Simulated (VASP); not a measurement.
# GW on CsSnI3, part 4 of 4

Wanted: how far GW moves the Kohn-Sham levels of CsSnI3. The cell has space group Pm-3m, a computed entry that need not be the common form of this compound. The start is a computed cell from the Materials Project.

VASP 6.6.1, plane waves and PAW; the level of theory is named at each step.

So far, quasiparticle gap on the mesh (eV): step 5 (evGW0) 1.13.

### Step 6. evGW (continued)

Level of this step: evGW on PBE; plane waves and PAW (Cs_sv_GW, I_GW, Sn_d_GW) (VASP).

Parts of OUTCAR (step 6):

```text
   NELECT =      44.0000    total number of electrons

 E-fermi :   2.6472

 QP shifts <psi_nk| G(iteration)W_0 |psi_nk>: iteration 2
 k-point   1 :       0.0000    0.0000    0.0000
  band No. old QP-enery  QP-energies   sigma(KS)   T+V_ion+V_H  V^pw_x(r,r')   Z            occupation Imag(sigma)
    ...
     19      -0.6095      -0.9301     -12.0363      10.9915     -13.9228       0.7363       2.0000       0.1617
     20      -0.4012      -0.6979     -12.1812      11.3779     -13.9491       0.7379       2.0000       0.1577
     21      -0.4012      -0.6979     -12.1812      11.3779     -13.9491       0.7379       2.0000       0.1577
     22      -0.4012      -0.6979     -12.1812      11.3779     -13.9491       0.7379       2.0000       0.1577
     23       4.8843       4.9632      -5.6069      10.5886      -2.4591       0.8105       0.0000      -0.0894
     24       5.9816       6.0788      -5.6948      11.7966      -2.5522       0.8086       0.0000      -0.0977
     25       5.9816       6.0788      -5.6948      11.7966      -2.5522       0.8086       0.0000      -0.0977
     26       6.3519       6.4467      -6.5762      13.0475      -3.1849       0.7949       0.0000      -0.1039
    ...

 k-point   2 :       0.2500    0.0000    0.0000
  band No. old QP-enery  QP-energies   sigma(KS)   T+V_ion+V_H  V^pw_x(r,r')   Z            occupation Imag(sigma)
    ...
     19      -0.6891      -1.0110     -11.8780      10.7514     -13.7681       0.7357       2.0000       0.1619
     20      -0.4856      -0.7893     -12.0997      11.2025     -13.9006       0.7377       2.0000       0.1589
     21      -0.4856      -0.7893     -12.0997      11.2025     -13.9006       0.7377       2.0000       0.1589
     22      -0.3404      -0.6113     -11.9819      11.2765     -13.5240       0.7423       2.0000       0.1535
     23       5.5151       5.6060      -9.0942      14.7293      -5.3745       0.7580       0.0000      -0.1068
     24       5.5182       5.6050      -6.9203      12.5484      -3.5605       0.7900       0.0000      -0.0942
     25       6.3231       6.4247      -5.8404      12.2898      -2.6388       0.8044       0.0000      -0.0995
     26       6.5064       6.6156      -5.9910      12.6334      -2.7844       0.8026       0.0000      -0.0992
    ...

 QP shifts <psi_nk| G(iteration)W_0 |psi_nk>: iteration 3
 k-point   1 :       0.0000    0.0000    0.0000
  band No. old QP-enery  QP-energies   sigma(KS)   T+V_ion+V_H  V^pw_x(r,r')   Z            occupation Imag(sigma)
    ...
     19      -0.9301      -1.0317     -12.0579      10.9915     -13.9228       0.7449       2.0000       0.1544
     20      -0.6979      -0.7925     -12.2025      11.3779     -13.9491       0.7470       2.0000       0.1506
     21      -0.6979      -0.7925     -12.2025      11.3779     -13.9491       0.7470       2.0000       0.1506
     22      -0.6979      -0.7925     -12.2025      11.3779     -13.9491       0.7470       2.0000       0.1506
     23       4.9632       4.9947      -5.5869      10.5886      -2.4591       0.8157       0.0000      -0.0846
     24       6.0788       6.1125      -5.6764      11.7966      -2.5522       0.8134       0.0000      -0.0921
     25       6.0788       6.1125      -5.6764      11.7966      -2.5522       0.8134       0.0000      -0.0921
     26       6.4467       6.4792      -6.5602      13.0475      -3.1849       0.8004       0.0000      -0.0984
    ...

 QP shifts <psi_nk| G(iteration)W_0 |psi_nk>: iteration 4
 k-point   1 :       0.0000    0.0000    0.0000
  band No. old QP-enery  QP-energies   sigma(KS)   T+V_ion+V_H  V^pw_x(r,r')   Z            occupation Imag(sigma)
    ...
     19      -1.0317      -1.0639     -12.0662      10.9915     -13.9228       0.7474       2.0000       0.1521
     20      -0.7925      -0.8226     -12.2106      11.3779     -13.9491       0.7498       2.0000       0.1484
     21      -0.7925      -0.8226     -12.2106      11.3779     -13.9491       0.7498       2.0000       0.1484
     22      -0.7925      -0.8226     -12.2106      11.3779     -13.9491       0.7498       2.0000       0.1484
     23       4.9947       5.0027      -5.5841      10.5886      -2.4591       0.8175       0.0000      -0.0836
     24       6.1125       6.1228      -5.6714      11.7966      -2.5522       0.8149       0.0000      -0.0903
     25       6.1125       6.1228      -5.6714      11.7966      -2.5522       0.8149       0.0000      -0.0903
     26       6.4792       6.4894      -6.5555      13.0475      -3.1849       0.8022       0.0000      -0.0967
    ...

[... 16 parts as in an earlier step ...]

[... 22 further parts left out ...]
```

This step gave:

| Property | Result |
| --- | --- |
| quasiparticle gap on the mesh | 1.242 eV |
| smallest direct quasiparticle gap on the mesh | 1.242 eV |

QP gap by iteration, by row:

```tsv
iteration	gap (eV)	direct gap (eV)
1	1.028	1.028
2	1.178	1.178
3	1.227	1.227
4	1.242	1.242
```

GW takes the gap from 0.470 to 1.242 eV. That is +109 meV against evGW0 on PBE. The last pass still moved it by +15 meV. Spin-orbit coupling is left out. The value holds for 568 bands, ENCUTGW = 100 eV and this mesh, and isn't shown to be converged in them. VASP warns that the automatic setting of its frequency mesh failed and advises more k points, so the value is in doubt.

### Step 7. Orbitals for another starting point

This step: PBE; plane waves and PAW (Cs_sv_GW, I_GW, Sn_d_GW) (VASP 6.6.1).

A hybrid converges faster from good orbitals, so a cheap PBE run writes WAVECAR first.

The input, INCAR:

```
SYSTEM = CsSnI3
PREC = Accurate
ENCUT = 300
EDIFF = 1E-05
NELM = 100
ISMEAR = 0
SIGMA = 0.01
LREAL = .FALSE.
ALGO = Normal
GGA = PE
NBANDS = 28
LORBIT = 11
LWAVE = .TRUE.
LCHARG = .FALSE.
KPAR = 8
```

The input, POSCAR:

```
CsSnI3
1.0
    6.2862280000      0.0000000000      0.0000000000
    0.0000000000      6.2862280000      0.0000000000
    0.0000000000      0.0000000000      6.2862280000
Cs I Sn
1 3 1
Direct
    0.5000000000      0.5000000000      0.5000000000
    0.5000000000      0.0000000000      0.0000000000
    0.0000000000      0.0000000000      0.5000000000
    0.0000000000      0.5000000000      0.0000000000
    0.0000000000      0.0000000000      0.0000000000
```

The input, KPOINTS:

```
Automatic mesh
0
Gamma
4 4 4
0 0 0
```

The projector-augmented-wave data sets are Cs_sv_GW, I_GW and Sn_d_GW (PBE family, release 64).

Started as:

```sh
$ mpirun -np 8 vasp_std
```

The log of the run:

```text
[... set-up lines as in an earlier step ...]
 entering main loop
       N       E                     dE             d eps       ncg     rms          rms(c)
[... 10 cycles as in an earlier step ...]
DAV:  11    -0.156353648663E+02   -0.39642E-04   -0.23040E-04   992   0.201E-01    0.164E-02
DAV:  12    -0.156353664347E+02   -0.15685E-05   -0.16612E-05   544   0.257E-02
   1 F= -.15635366E+02 E0= -.15635366E+02  d E =-.126646E-12
 writing wavefunctions
```

Run time: 11 s. Hardware: 8 MPI ranks of AMD EPYC 7R43, shared host; peak memory 1.7 GiB; 68 s of CPU time.

From OUTCAR (step 7):

```text
   NELECT =      44.0000    total number of electrons

 E-fermi :   2.4574

 k-point     1 :       0.0000    0.0000    0.0000
  band No.  band energies     occupation
    ...
     18       0.3227      2.00000
     19       0.3227      2.00000
     20       0.4616      2.00000
     21       0.4616      2.00000
     22       0.4616      2.00000
     23       4.7673      0.00000
     24       5.7708      0.00000
     25       5.7708      0.00000
     26       6.1118      0.00000
     27       6.1118      0.00000
    ...

  Total       -0.0647473     -0.0647473     -0.0647473     -0.0000000      0.0000000     -0.0000000
  in kB       -0.4176014     -0.4176014     -0.4176014     -0.0000000      0.0000000     -0.0000000
  external PRESSURE =      -0.4176014 kB  Pullay stress =       0.0000000 kB

  FREE ENERGIE OF THE ION-ELECTRON SYSTEM (eV)
  ---------------------------------------------------
  free  energy   TOTEN  =       -15.6353664347 eV

  energy  without entropy=      -15.6353664347  energy(sigma->0) =      -15.63536643

[... 9 parts as in an earlier step ...]

[... 9 further parts left out ...]
```

Numbers from this step:

```yaml
fermi_energy: 2.457 eV
pressure: -0.04176 GPa
gap_on_the_k_mesh: 0.4707 eV
least_direct_gap_on_the_k_mesh: 0.4707 eV
```

The run ends at a pressure of -0.04 GPa.

### Step 8. Another starting point

This step: HSE06; plane waves and PAW (Cs_sv_GW, I_GW, Sn_d_GW) (VASP 6.6.1).

To see how much the result owes to its start, the ground state is made again with HSE06. A small SIGMA keeps every occupation at zero or full.

The input, INCAR:

```
SYSTEM = CsSnI3
PREC = Accurate
ENCUT = 300
EDIFF = 1E-08
NELM = 100
ISMEAR = 0
SIGMA = 0.01
LREAL = .FALSE.
ALGO = Normal
LHFCALC = .TRUE.
AEXX = 0.25
GGA = PE
HFSCREEN = 0.2
LASPH = .TRUE.
NBANDS = 28
PRECFOCK = Fast
LORBIT = 11
LWAVE = .TRUE.
LCHARG = .FALSE.
KPAR = 8
```

POSCAR is that of step 7.

KPOINTS is that of step 7.

The run starts from files that an earlier step left in the folder.

Started as:

```sh
$ mpirun -np 8 vasp_std
```

The log of the run:

```text
[banner, memory and clock lines left out]
running    8 mpi-ranks, on    1 nodes
[...]
[... a notice as in an earlier step ...]

 LDA part: xc-table for (Slater+PW92), standard interpolation
 found WAVECAR, reading the header
 POSCAR, INCAR and KPOINTS ok, starting setup
[...]
reading WAVECAR
 the WAVECAR file was read successfully
 initial charge from wavefunction
 entering main loop
       N       E                     dE             d eps       ncg     rms          rms(c)
DAV:   1    -0.182852233873E+02   -0.18285E+02   -0.98688E-01   804   0.982E+00    0.142E+01
DAV:   2    -0.182940960942E+02   -0.88727E-02   -0.54663E-02   840   0.145E+00    0.103E+01
DAV:   3    -0.182908875176E+02    0.32086E-02   -0.69889E-03   864   0.973E-01    0.635E+00
 hard stop encountered!  aborting job ...
|                                                                             |
|           W    W    AA    RRRRR   N    N  II  N    N   GGGG   !!!           |
|           W    W   A  A   R    R  NN   N  II  NN   N  G    G  !!!           |
|           W    W  A    A  R    R  N N  N  II  N N  N  G       !!!           |
|           W WW W  AAAAAA  RRRRR   N  N N  II  N  N N  G  GGG   !            |
|           WW  WW  A    A  R   R   N   NN  II  N   NN  G    G                |
|           W    W  A    A  R    R  N    N  II  N    N   GGGG   !!!           |
|                                                                             |
|     The electronic self-consistency was not achieved in the given           |
|     number of steps (NELM). The forces and other quantities evaluated       |
|     might not be reliable so examine the results carefully. If you find     |
|     spurious results, we suggest increasing NELM, if you were close to      |
|     convergence or switching to a different ALGO or adjusting the           |
|     density mixing parameters otherwise.                                    |
|                                                                             |

 soft stop encountered!  aborting job ...
```

Elapsed: 2.9 min, on 8 MPI ranks.

The run was stopped at its time limit, by a STOPCAR file.

More ranks or a longer limit would be the way on.

### Step 9. Summary

This step: GW series: evGW0 on PBE, evGW on PBE; plane waves and PAW (VASP 6.6.1).

No new run; the numbers come from the runs before.

Cost is wall time times ranks on a shared host, with the step that makes the empty bands. GW runs:

```tsv
level	bands	ENCUTGW (eV)	NOMEGA	k mesh	starting gap (eV)	quasiparticle gap (eV)	direct gap (eV)	cost (core minutes)
evGW0 on PBE	568	100	48	4x4x4	0.4704	1.133	1.133	581.5
evGW on PBE	568	100	48	4x4x4	0.4704	1.242	1.242	689.6
```

### Step 10. Outcome

| Quantity | Value |
| --- | --- |
| evGW0 on PBE, 568 bands, ENCUTGW 100 eV, NOMEGA 48, mesh 4×4×4 | 0.470 → 1.133 eV |
| evGW on PBE, 568 bands, ENCUTGW 100 eV, NOMEGA 48, mesh 4×4×4 | 0.470 → 1.242 eV |

What this shows: evGW0 gives a quasiparticle gap of 1.133 eV on the mesh, 0.66 eV over the PBE gap on the same mesh. On mesh and path the starting valence top lies at (0.5, 0.5, 0.5) and the conduction bottom at (0.5, 0.5, 0.5), so the starting gap is direct. Both points lie on the GW mesh. Over the final values of the levels run here the gap spans 1.13 to 1.24 eV. In evGW0 the first pass, which is the one-shot result, gives 1.028 eV and pass 4 gives 1.133 eV; the last pass changed the gap by +3 meV, so the loop is converged. In evGW the first pass, which is the one-shot result, gives 1.028 eV and pass 4 gives 1.242 eV; the last pass changed the gap by +15 meV, so more passes would move it further. Bands, response cutoff and mesh weren't tested for convergence. The another starting point run ended without a result (timeout). The orbitals give an independent-particle dielectric component as large as 29 on this mesh, so the screening is unlikely to be converged. In Sn_d_GW the d shell is in the valence without all the semicore s and p states of the same shell; those stay frozen in the core, and how far that moves the GW gap wasn't tested here. Spin-orbit coupling is left out; with Cs, I and Sn in the cell it can split or shift band edges, by an amount that depends on which atoms form them and isn't tested here. VASP warned that the automatic setting of its frequency mesh failed, and advised more k points, in all GW runs. Those values are in doubt. Not tabulated here, as repeats of values shown or as unfit to read for their mesh, reference level or band range: gaps (relaxation); eps2 curves (empty bands); eps1 curves and static values (empty bands).

### Going back to the frequency grid

The main run discussed here is shown in an earlier part, not in this one.

Before these numbers are used, one warning in the log of the run of evGW0 on PBE for CsSnI3 with 568 bands and a gap of 1.133 eV needs an answer:

```text
 -----------------------------------------------------------------------------
|                                                                             |
|           W    W    AA    RRRRR   N    N  II  N    N   GGGG   !!!           |
|           W    W   A  A   R    R  NN   N  II  NN   N  G    G  !!!           |
|           W    W  A    A  R    R  N N  N  II  N N  N  G       !!!           |
|           W WW W  AAAAAA  RRRRR   N  N N  II  N  N N  G  GGG   !            |
|           WW  WW  A    A  R   R   N   NN  II  N   NN  G    G                |
|           W    W  A    A  R    R  N    N  II  N    N   GGGG   !!!           |
|                                                                             |
|     Automatic setting of frequency mesh for GW failed. Frequency mesh       |
|     properly not suitable for determining QP energies. Consider             |
|     increasing number of kpoints.                                           |
|                                                                             |
 -----------------------------------------------------------------------------
```

NOMEGA = 48 has to cover frequencies up to 174 eV, and near 10 eV its points are 0.53 eV apart. Its first step, 0.34 eV, is too large beside a starting gap of 0.47 eV. The warning suggests more k points, but the grid itself can be refined on the same mesh. A coarse grid also brings a wide broadening, because the default CSHIFT goes as OMEGAMAX/NOMEGA, and that shifts the quasiparticle levels.

The rerun takes more frequencies, sets the end of the grid's dense part (OMEGAMAX), and fixes CSHIFT so that grid and broadening can be tested one at a time. After a fresh ground state and empty bands, the GW step runs with these changes:

```diff
-NOMEGA = 48
+NOMEGA = 384
+MAXMEM = 1400
+OMEGAMAX = 30
+CSHIFT = 0.2
```

MAXMEM only caps each rank's memory. The series that tests it:

| run | NOMEGA | OMEGAMAX (eV) | CSHIFT (eV) | spacing near 10 eV (eV) | grid warning | gap (eV) | wall time |
| --- | --- | --- | --- | --- | --- | --- | --- |
| first run | 48 | default | default | 0.53 | yes | 1.133 | 71 min |
| the same again | 48 | default | default | 0.53 | yes | 1.133 | 66 min |
| test | 192 | 30 | 0.4 | 0.17 | no | 1.107 | 82 min |
| test | 192 | 30 | 0.2 | 0.17 | no | 1.060 | 1.5 h |
| rerun | 384 | 30 | 0.2 | 0.15 | no | 1.059 | 1.6 h |
| test | 384 | 30 | 0.1 | 0.15 | no | 1.039 | 89 min |

Doubling the grid from 192 to 384 points moves the gap by 1 meV, and the warning is gone. By the logs the larger grid is hardly any finer near 10 eV, so it doesn't test the spacing there. Halving the broadening from 0.4 to 0.2 eV moves it by 47 meV, and halving it again by 20 meV. Apart from that spacing, the frequency integration is now good to about 0.05 eV. The first run was on 8 MPI ranks of AMD EPYC 7R43 (Zen 3), shared host. The new runs used another build of VASP 6.6.1, on 8 MPI ranks of AMD EPYC (Zen 4) in a virtual machine, shared host.

Both GW runs, repeated in this way:

| run | first gap (eV) | rerun (eV) | change (eV) | NOMEGA | last doubling (eV) | wall time, on various hosts |
| --- | --- | --- | --- | --- | --- | --- |
| evGW0 on PBE | 1.133 | 1.059 | -0.075 | 48 → 384 | -0.001 | 71 min (8 ranks) → 1.6 h (8 ranks) |
| evGW on PBE | 1.242 | 1.186 | -0.056 | 48 → 384 | 0.000 | 85 min (8 ranks) → 76 min (8 ranks) |

The coarse grids put every gap too high, by 0.06 to 0.07 eV. The reruns' values replace them. Differences between these gaps change by up to 0.018 eV. Anything else that rests on VASP's first quasiparticle levels still carries the first grid's error. Convergence in the bands, the response cutoff and the k mesh is a separate matter, which this test doesn't settle.

[Lines on the potential files, build, host, timing and source positions are cut from VASP's logs without a mark.]

[Logs are printed without paths, hosts, clocks, repeated set-up lines and the standing remarks that a program may print on its own settings, such as how far it seeks lower states.]

[Hosts, paths, dates, database ids (printed as entryN), source tags and the programs' standing remarks are cut or masked in the printed files.]

[Pressures printed for these runs are not shown converged in the cutoff: they can be off by several GPa and have the wrong sign.]
